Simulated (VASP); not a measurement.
# HgS: GW quasiparticle gap, part 2 of 4

Aim: the quasiparticle gap of HgS, and what it costs to get it. The cell has space group P3_221, a computed entry that need not be the common form of this compound. The start is a computed cell from the Materials Project.

VASP 6.6.1, plane waves and PAW; the level of theory is named at each step.

So far, gap on the k-mesh (eV): step 3 (empty bands, functional PBE) 1.68.

## Step 4: evGW0

This step: evGW0 on PBE; plane waves and PAW (Hg_sv_GW, S_GW) (VASP 6.6.1).

The lowest NBANDSGW levels in G are updated for four passes while W stays fixed, so the result depends less on the starting levels.

INCAR

```
SYSTEM = HgS
PREC = Accurate
ENCUT = 330
ISMEAR = 0
SIGMA = 0.01
LREAL = .FALSE.
GGA = PE
NBANDS = 624
ALGO = EVGW0
NELMGW = 4
ENCUTGW = 140
NOMEGA = 48
PRECFOCK = Fast
NBANDSGW = 48
LWAVE = .FALSE.
LCHARG = .FALSE.
```

POSCAR

```
HgS
1.0
    4.4307081365      0.0000000000      0.0000000000
   -2.2153540683      3.8371058030      0.0000000000
    0.0000000000      0.0000000000      9.7455910000
Hg S
3 3
Direct
    0.2415500000      0.0000000000      0.6666666700
    0.7584500000      0.7584500000      0.0000000000
    0.0000000000      0.2415500000      0.3333333300
    0.5434880000      0.0000000000      0.1666666700
    0.4565120000      0.4565120000      0.5000000000
    0.0000000000      0.5434880000      0.8333333300
```

KPOINTS

```
Automatic mesh
0
Gamma
3 3 2
0 0 0
```

Potentials, in the order of the species: Hg_sv_GW and S_GW (PBE family, release 64).

On the command line:

```
> mpirun -np 8 vasp_std
```

Log:

```text
[banner, memory and clock lines left out]
running    8 mpi-ranks, on    1 nodes
 distrk:  each k-point on    8 cores,    1 groups
 distr:  one band on    1 cores,    8 groups

 POSCAR found type information on POSCAR HgS
 POSCAR found :  2 types and       6 ions
 [... a notice as in an earlier step ...]

|                                                                             |
|           W    W    AA    RRRRR   N    N  II  N    N   GGGG   !!!           |
|           W    W   A  A   R    R  NN   N  II  NN   N  G    G  !!!           |
|           W    W  A    A  R    R  N N  N  II  N N  N  G       !!!           |
|           W WW W  AAAAAA  RRRRR   N  N N  II  N  N N  G  GGG   !            |
|           WW  WW  A    A  R   R   N   NN  II  N   NN  G    G                |
|           W    W  A    A  R    R  N    N  II  N    N   GGGG   !!!           |
|                                                                             |
|     The default for ENCUTGWSOFT is different in this version of VASP.       |
|     please manually set ENCUTGWSOFT =140 in the INCAR file.                 |
|                                                                             |

 LDA part: xc-table for (Slater+PW92), standard interpolation
 found WAVECAR, reading the header
 POSCAR, INCAR and KPOINTS ok, starting setup
 FFT: planning ... GRIDC
 FFT: planning ... GRID_SOFT
 FFT: planning ... GRID
 reading WAVECAR
 the WAVECAR file was read successfully
 initial charge from wavefunction
 available memory per node:    121.25 GB, setting MAXMEM to    124161

 The Fermi energy was updated, please check that it is located mid-gap
 values below the HOMO (VB) or above the LUMO (CB) will cause erroneous energies
 E-fermi :   3.1262

 calculate exact exchange contribution
 the WAVEDER file was read successfully
|                                                                             |
|           W    W    AA    RRRRR   N    N  II  N    N   GGGG   !!!           |
|           W    W   A  A   R    R  NN   N  II  NN   N  G    G  !!!           |
|           W    W  A    A  R    R  N N  N  II  N N  N  G       !!!           |
|           W WW W  AAAAAA  RRRRR   N  N N  II  N  N N  G  GGG   !            |
|           WW  WW  A    A  R   R   N   NN  II  N   NN  G    G                |
|           W    W  A    A  R    R  N    N  II  N    N   GGGG   !!!           |
|                                                                             |
|     Automatic setting of frequency mesh for GW failed. Frequency mesh       |
|     properly not suitable for determining QP energies. Consider             |
|     increasing number of kpoints.                                           |
|                                                                             |

energies w=
    0.000    0.000    1.646    0.000    3.286    0.000    4.913    0.000
    6.523    0.000    8.111    0.000    9.674    0.000   11.210    0.000
   12.719    0.000   14.200    0.000   15.656    0.000   17.088    0.000
   18.498    0.000   19.892    0.000   21.271    0.000   22.641    0.000
   24.007    0.000   25.372    0.000   26.743    0.000   28.126    0.000
   29.526    0.000   30.951    0.000   32.408    0.000   33.906    0.000
   35.453    0.000   37.059    0.000   38.738    0.000   40.503    0.000
   42.369    0.000   44.356    0.000   46.486    0.000   48.786    0.000
   51.291    0.000   54.039    0.000   57.083    0.000   60.487    0.000
   64.336    0.000   68.735    0.000   73.833    0.000   79.824    0.000
   86.986    0.000   95.713    0.000  106.596    0.000  120.555    0.000
  139.106    0.000  164.933    0.000  203.292    0.000  266.044    0.000
 responsefunction array rank=     656
 LDA part: xc-table for (Slater+PW92), standard interpolation

 min. memory requirement per mpi rank    533.7 MB, per node   4269.7 MB

 allocating   6 responsefunctions rank=   656
 shmem allocating  48 responsefunctions rank=   656
 response function shared by NCSHMEM nodes    1
 Doing            6  frequencies on each core in blocks of           48
NQ=   1    0.0000    0.0000    0.0000,
|.........|.........|.........|.........|.........|.........|.........|.........
 performed       1180000 updates of chi_q(r,r)
[... 18 lines left out ...]
|.........|.........|.........|.........|.........|.........|.........|.........
 performed       8758000 updates of chi_q(r,r)
 total number of BLAS operations      27505.94 Gflops
 resolving degeneracies of screened two electron integrals

 calculate QP shifts <psi_nk| G(iteration)W_0 |psi_nk>: iteration 1
 allocating   6 responsefunctions rank=   656
 shmem allocating  48 responsefunctions rank=   656
 response function shared by NCSHMEM nodes    1
 Doing            6  frequencies on each core in blocks of           48
NQ=   1    0.0000    0.0000    0.0000,
|.........|.........|.........|.........|.........|.........|.........|.........
 performed       1180000 updates of chi_q(r,r)
[... 3 lines left out ...]
 performed       3079000 updates of chi_q(r,r)
 total number of BLAS operations       9820.40 Gflops
NQ=   3    0.3333    0.3333    0.0000,
|.........|.........|.........|.........|.........|.........|.........|.........
 performed       4379000 updates of chi_q(r,r)
 total number of BLAS operations      13641.33 Gflops
NQ=   4    0.0000    0.0000    0.5000,
|.........|.........|.........|.........|.........|.........|.........|.........
 performed       5559000 updates of chi_q(r,r)
 total number of BLAS operations      17534.68 Gflops
NQ=   5    0.3333   -0.0000    0.5000,
|.........|.........|.........|.........|.........|.........|.........|.........
 performed       7458000 updates of chi_q(r,r)
 total number of BLAS operations      23376.37 Gflops
NQ=   6    0.3333    0.3333    0.5000,
|.........|.........|.........|.........|.........|.........|.........|.........
 performed       8758000 updates of chi_q(r,r)
 total number of BLAS operations      27505.94 Gflops
 resolving degeneracies of screened two electron integrals

 calculate QP shifts <psi_nk| G(iteration)W_0 |psi_nk>: iteration 2
 allocating   6 responsefunctions rank=   656
 shmem allocating  48 responsefunctions rank=   656
 response function shared by NCSHMEM nodes    1
 Doing            6  frequencies on each core in blocks of           48
NQ=   1    0.0000    0.0000    0.0000,
|.........|.........|.........|.........|.........|.........|.........|.........
 performed       1180000 updates of chi_q(r,r)
 total number of BLAS operations       3978.71 Gflops
NQ=   2    0.3333   -0.0000    0.0000,
|.........|.........|.........|.........|.........|.........|.........|.........
 performed       3079000 updates of chi_q(r,r)
 total number of BLAS operations       9820.40 Gflops
NQ=   3    0.3333    0.3333    0.0000,
|.........|.........|.........|.........|.........|.........|.........|.........
 performed       4379000 updates of chi_q(r,r)
 total number of BLAS operations      13641.33 Gflops
NQ=   4    0.0000    0.0000    0.5000,
|.........|.........|.........|.........|.........|.........|.........|.........
 performed       5559000 updates of chi_q(r,r)
 total number of BLAS operations      17534.68 Gflops
NQ=   5    0.3333   -0.0000    0.5000,
|.........|.........|.........|.........|.........|.........|.........|.........
 performed       7458000 updates of chi_q(r,r)
 total number of BLAS operations      23376.37 Gflops
NQ=   6    0.3333    0.3333    0.5000,
|.........|.........|.........|.........|.........|.........|.........|.........
 performed       8758000 updates of chi_q(r,r)
 total number of BLAS operations      27505.94 Gflops
 resolving degeneracies of screened two electron integrals

 calculate QP shifts <psi_nk| G(iteration)W_0 |psi_nk>: iteration 3
 allocating   6 responsefunctions rank=   656
 shmem allocating  48 responsefunctions rank=   656
 response function shared by NCSHMEM nodes    1
 Doing            6  frequencies on each core in blocks of           48
NQ=   1    0.0000    0.0000    0.0000,
|.........|.........|.........|.........|.........|.........|.........|.........
 performed       1180000 updates of chi_q(r,r)
 total number of BLAS operations       3978.71 Gflops
NQ=   2    0.3333   -0.0000    0.0000,
|.........|.........|.........|.........|.........|.........|.........|.........
 performed       3079000 updates of chi_q(r,r)
 total number of BLAS operations       9820.40 Gflops
NQ=   3    0.3333    0.3333    0.0000,
|.........|.........|.........|.........|.........|.........|.........|.........
 performed       4379000 updates of chi_q(r,r)
 total number of BLAS operations      13641.33 Gflops
NQ=   4    0.0000    0.0000    0.5000,
|.........|.........|.........|.........|.........|.........|.........|.........
 performed       5559000 updates of chi_q(r,r)
 total number of BLAS operations      17534.68 Gflops
NQ=   5    0.3333   -0.0000    0.5000,
|.........|.........|.........|.........|.........|.........|.........|.........
 performed       7458000 updates of chi_q(r,r)
 total number of BLAS operations      23376.37 Gflops
NQ=   6    0.3333    0.3333    0.5000,
|.........|.........|.........|.........|.........|.........|.........|.........
 performed       8758000 updates of chi_q(r,r)
 total number of BLAS operations      27505.94 Gflops
 resolving degeneracies of screened two electron integrals

 calculate QP shifts <psi_nk| G(iteration)W_0 |psi_nk>: iteration 4
 entering main loop
```

Run time: 12 min. Hardware: 8 MPI ranks of Intel Xeon 6975P-C (Granite Rapids), shared host; peak memory 4.9 GiB; 1.5 h of CPU time.

OUTCAR, selected parts (step 4):

```text
 Found      6 irreducible k-points:

   k-points           NKPTS =      6   k-points in BZ     NKDIM =     18   number of bands    NBANDS=    624

   NELECT =      78.0000    total number of electrons

 E-fermi :   3.1262

 QP shifts <psi_nk| G(iteration)W_0 |psi_nk>: iteration 1
 for sc-GW calculations column KS-energies equals QP-energies in previous step
 and V_xc(KS)=  KS-energies - (<T + V_ion + V_H > + <T+V_H+V_ion>^1  + <V_x>^1)
 k-point   1 :       0.0000    0.0000    0.0000
  band No.  KS-energies  QP-energies   sigma(KS)   V_xc(KS)     V^pw_x(r,r')   Z            occupation Imag(sigma)
    ...
     36       1.0823       0.0910     -14.4129     -13.1509     -16.0787       0.7855       2.0000       0.5504
     37       2.1874       1.1323     -14.9909     -13.6394     -17.0080       0.7806       2.0000       0.5951
     38       2.2754       1.2495     -15.4030     -14.0927     -17.3373       0.7829       2.0000       0.5647
     39       2.2754       1.2495     -15.4030     -14.0927     -17.3373       0.7829       2.0000       0.5647
     40       3.9651       4.4958     -13.6182     -14.2769     -11.0146       0.8057       0.0000      -0.3495
     41       5.7350       6.3368     -10.9218     -11.6572      -7.5338       0.8183       0.0000      -0.4959
     42       5.7350       6.3368     -10.9218     -11.6572      -7.5338       0.8183       0.0000      -0.4959
     43       6.9685       7.7426     -10.6635     -11.6037      -6.8327       0.8233       0.0000      -0.5680
    ...

 k-point   2 :       0.3333   -0.0000    0.0000
  band No.  KS-energies  QP-energies   sigma(KS)   V_xc(KS)     V^pw_x(r,r')   Z            occupation Imag(sigma)
    ...
     36       0.8712      -0.1555     -14.2880     -12.9838     -16.0088       0.7873       2.0000       0.5712
     37       1.4450       0.3697     -14.7679     -13.4061     -16.6143       0.7897       2.0000       0.5731
     38       1.8378       0.7763     -15.1358     -13.7858     -17.0909       0.7862       2.0000       0.5794
     39       2.0336       0.9792     -15.0553     -13.7137     -16.9437       0.7860       2.0000       0.5704
     40       4.9245       5.5904     -12.0681     -12.8906      -8.8797       0.8095       0.0000      -0.4371
     41       5.3218       6.0073     -12.1011     -12.9458      -8.7438       0.8116       0.0000      -0.4568
     42       5.8930       6.6752     -11.8854     -12.8471      -8.3212       0.8133       0.0000      -0.5108
     43       6.0991       6.5563      -9.0421      -9.5937      -5.6399       0.8288       0.0000      -0.4911
    ...

 k-point   3 :       0.3333    0.3333    0.0000
  band No.  KS-energies  QP-energies   sigma(KS)   V_xc(KS)     V^pw_x(r,r')   Z            occupation Imag(sigma)
    ...
     36       0.1788      -0.9815     -13.8784     -12.4210     -15.7888       0.7961       2.0000       0.6282
     37       1.5144       0.4156     -14.6501     -13.2556     -16.5819       0.7879       2.0000       0.5958
     38       1.7230       0.7043     -15.0215     -13.7274     -16.7997       0.7872       2.0000       0.5455
     39       1.7230       0.7043     -15.0215     -13.7274     -16.7997       0.7872       2.0000       0.5455
     40       5.1298       5.7991     -11.4466     -12.2635      -8.0287       0.8193       0.0000      -0.4533
     41       5.2631       5.9730     -11.5461     -12.4176      -8.1436       0.8146       0.0000      -0.4623
     42       5.2631       5.9730     -11.5461     -12.4176      -8.1436       0.8146       0.0000      -0.4623
     43       7.5323       8.2085     -10.3510     -11.1755      -6.6034       0.8200       0.0000      -0.6087
    ...

 QP shifts <psi_nk| G(iteration)W_0 |psi_nk>: iteration 2
 k-point   1 :       0.0000    0.0000    0.0000
  band No. old QP-enery  QP-energies   sigma(KS)   T+V_ion+V_H  V^pw_x(r,r')   Z            occupation Imag(sigma)
    ...
     36       0.0910      -0.0821     -14.3613      14.2332     -16.0787       0.7900       2.0000       0.5560
     37       1.1323       0.9463     -14.9317      15.8267     -17.0080       0.7841       2.0000       0.6063
     38       1.2495       1.0676     -15.3498      16.3681     -17.3373       0.7866       2.0000       0.5733
     39       1.2495       1.0676     -15.3498      16.3681     -17.3373       0.7866       2.0000       0.5733
     40       4.4958       4.4966     -13.7453      18.2420     -11.0146       0.8111       0.0000      -0.3766
     41       6.3368       6.3669     -11.0187      17.3922      -7.5338       0.8201       0.0000      -0.5133
     42       6.3368       6.3669     -11.0187      17.3922      -7.5338       0.8201       0.0000      -0.5133
     43       7.7426       7.7845     -10.7787      18.5722      -6.8327       0.8243       0.0000      -0.5957
    ...

 QP shifts <psi_nk| G(iteration)W_0 |psi_nk>: iteration 3
 k-point   1 :       0.0000    0.0000    0.0000
  band No. old QP-enery  QP-energies   sigma(KS)   T+V_ion+V_H  V^pw_x(r,r')   Z            occupation Imag(sigma)
    ...
     36      -0.0821      -0.1141     -14.3558      14.2332     -16.0787       0.7906       2.0000       0.5564
     37       0.9463       0.9124     -14.9236      15.8267     -17.0080       0.7850       2.0000       0.6079
     38       1.0676       1.0344     -15.3427      16.3681     -17.3373       0.7873       2.0000       0.5745
     39       1.0676       1.0344     -15.3427      16.3681     -17.3373       0.7873       2.0000       0.5745
     40       4.4966       4.4865     -13.7578      18.2420     -11.0146       0.8118       0.0000      -0.3786
     41       6.3669       6.3634     -11.0296      17.3922      -7.5338       0.8205       0.0000      -0.5152
     42       6.3669       6.3634     -11.0296      17.3922      -7.5338       0.8205       0.0000      -0.5152
     43       7.7845       7.7828     -10.7897      18.5722      -6.8327       0.8244       0.0000      -0.5982
    ...

 QP shifts <psi_nk| G(iteration)W_0 |psi_nk>: iteration 4
 k-point   1 :       0.0000    0.0000    0.0000
  band No. old QP-enery  QP-energies   sigma(KS)   T+V_ion+V_H  V^pw_x(r,r')   Z            occupation Imag(sigma)
    ...
     36      -0.1141      -0.1202     -14.3551      14.2332     -16.0787       0.7907       2.0000       0.5564
     37       0.9124       0.9060     -14.9224      15.8267     -17.0080       0.7850       2.0000       0.6082
     38       1.0344       1.0281     -15.3417      16.3681     -17.3373       0.7873       2.0000       0.5747
     39       1.0344       1.0281     -15.3417      16.3681     -17.3373       0.7873       2.0000       0.5747
     40       4.4865       4.4835     -13.7592      18.2420     -11.0146       0.8118       0.0000      -0.3788
     41       6.3634       6.3616     -11.0310      17.3922      -7.5338       0.8205       0.0000      -0.5155
     42       6.3634       6.3616     -11.0310      17.3922      -7.5338       0.8205       0.0000      -0.5155
     43       7.7828       7.7815     -10.7910      18.5722      -6.8327       0.8246       0.0000      -0.5985
    ...

[... 8 parts as in an earlier step ...]

[... 18 further parts left out ...]
```

This step gave:

```
quasiparticle gap on the mesh                 : 3.448 eV
smallest direct quasiparticle gap on the mesh : 3.455 eV
gap of the starting orbitals on the mesh      : 1.678 eV
```

QP gap by iteration, by row:

| iteration | gap (eV) | direct gap (eV) |
| --- | --- | --- |
| 1 | 3.239 | 3.246 |
| 2 | 3.421 | 3.429 |
| 3 | 3.445 | 3.452 |
| 4 | 3.448 | 3.455 |

GW takes the gap from 1.678 to 3.448 eV. The last pass still moved it by +3 meV. Spin-orbit coupling is left out. The value holds for 624 bands, ENCUTGW = 140 eV and this mesh, and isn't shown to be converged in them. VASP warns that the automatic setting of its frequency mesh failed and advises more k points, so the value is in doubt.

## Rerun on a finer frequency grid

One thing was left open. The log of the run of step 4 says:

```text
 -----------------------------------------------------------------------------
|                                                                             |
|           W    W    AA    RRRRR   N    N  II  N    N   GGGG   !!!           |
|           W    W   A  A   R    R  NN   N  II  NN   N  G    G  !!!           |
|           W    W  A    A  R    R  N N  N  II  N N  N  G       !!!           |
|           W WW W  AAAAAA  RRRRR   N  N N  II  N  N N  G  GGG   !            |
|           WW  WW  A    A  R   R   N   NN  II  N   NN  G    G                |
|           W    W  A    A  R    R  N    N  II  N    N   GGGG   !!!           |
|                                                                             |
|     Automatic setting of frequency mesh for GW failed. Frequency mesh       |
|     properly not suitable for determining QP energies. Consider             |
|     increasing number of kpoints.                                           |
|                                                                             |
 -----------------------------------------------------------------------------
```

With NOMEGA = 48 and the range left to VASP, the grid reaches 266 eV, and near 10 eV its points lie 1.54 eV apart. Its first step, 1.65 eV, is too large beside a starting gap of 1.68 eV. The warning suggests more k points, but the grid itself can be refined on the same mesh. A coarse grid also brings a wide broadening, because the default CSHIFT goes as OMEGAMAX/NOMEGA, and that shifts the quasiparticle levels.

The rerun takes more frequencies, sets the end of the grid's dense part (OMEGAMAX), and fixes CSHIFT so that grid and broadening can be tested one at a time. After a fresh ground state and empty bands, the GW step runs with these changes:

```diff
-NOMEGA = 48
+NOMEGA = 384
+MAXMEM = 1400
+OMEGAMAX = 30
+CSHIFT = 0.2
```

MAXMEM only caps each rank's memory. Started by `mpirun -np 26 vasp_std`, it gives these band edges in OUTCAR:

```text
 k-point   4 :       0.0000    0.0000    0.5000
  band No. old QP-enery  QP-energies   sigma(KS)   T+V_ion+V_H  V^pw_x(r,r')   Z            occupation Imag(sigma)
    ...
     39       1.3972       1.3879     -15.0748      16.4592     -17.4280       0.7273       2.0000       0.0476
    ...
 k-point   1 :       0.0000    0.0000    0.0000
  band No. old QP-enery  QP-energies   sigma(KS)   T+V_ion+V_H  V^pw_x(r,r')   Z            occupation Imag(sigma)
    ...
     40       4.2648       4.2599     -13.9836      18.2420     -11.0146       0.7678       0.0000      -0.0363
```

The series that tests it:

| run | NOMEGA | OMEGAMAX (eV) | CSHIFT (eV) | spacing near 10 eV (eV) | grid warning | gap (eV) | wall time |
| --- | --- | --- | --- | --- | --- | --- | --- |
| first run | 48 | default | default | 1.54 | yes | 3.448 | 12 min |
| the same again | 48 | default | default | 1.54 | yes | 3.450 | 11 min |
| test | 192 | 30 | 0.4 | 0.30 | no | 2.890 | 22 min |
| test | 192 | 30 | 0.2 | 0.30 | no | 2.872 | 20 min |
| rerun | 384 | 30 | 0.2 | 0.15 | no | 2.872 | 28 min |

Doubling the grid from 192 to 384 points moves the gap by under 1 meV, and the warning is gone. Halving the broadening from 0.4 to 0.2 eV moves it by 18 meV. The rerun is thus converged in the frequency integration to about 0.02 eV. The first run was on 8 MPI ranks of Intel Xeon 6975P-C (Granite Rapids), shared host. The new runs used another build of VASP 6.6.1, on 26 MPI ranks of AMD EPYC (Zen 4) in a virtual machine, shared host.

The quasiparticle gap on this mesh is 2.87 eV, not 3.45 eV: the first grid put it 0.58 eV (20 %) too high. The GW correction to the starting gap is +1.19 eV in place of +1.77 eV. The smallest direct gap goes from 3.46 to 2.88 eV. Anything else that rests on VASP's first quasiparticle levels still carries the first grid's error. The reruns keep the bands, response cutoff and k mesh of the first, so they say nothing about convergence in those.

(Continued in part 3 of 4.)

[Lines on the potential files, build, host, timing and source positions are cut from VASP's logs without a mark.]

[Logs are printed without paths, hosts, clocks, repeated set-up lines and the standing remarks that a program may print on its own settings, such as how far it seeks lower states.]

[Hosts, paths, dates, database ids (printed as entryN), source tags and the programs' standing remarks are cut or masked in the printed files.]

[Pressures printed for these runs are not shown converged in the cutoff: they can be off by several GPa and have the wrong sign.]

[In band tables of VASP the shares of atoms and orbitals are scaled to a sum of 1 inside the atoms' spheres.]
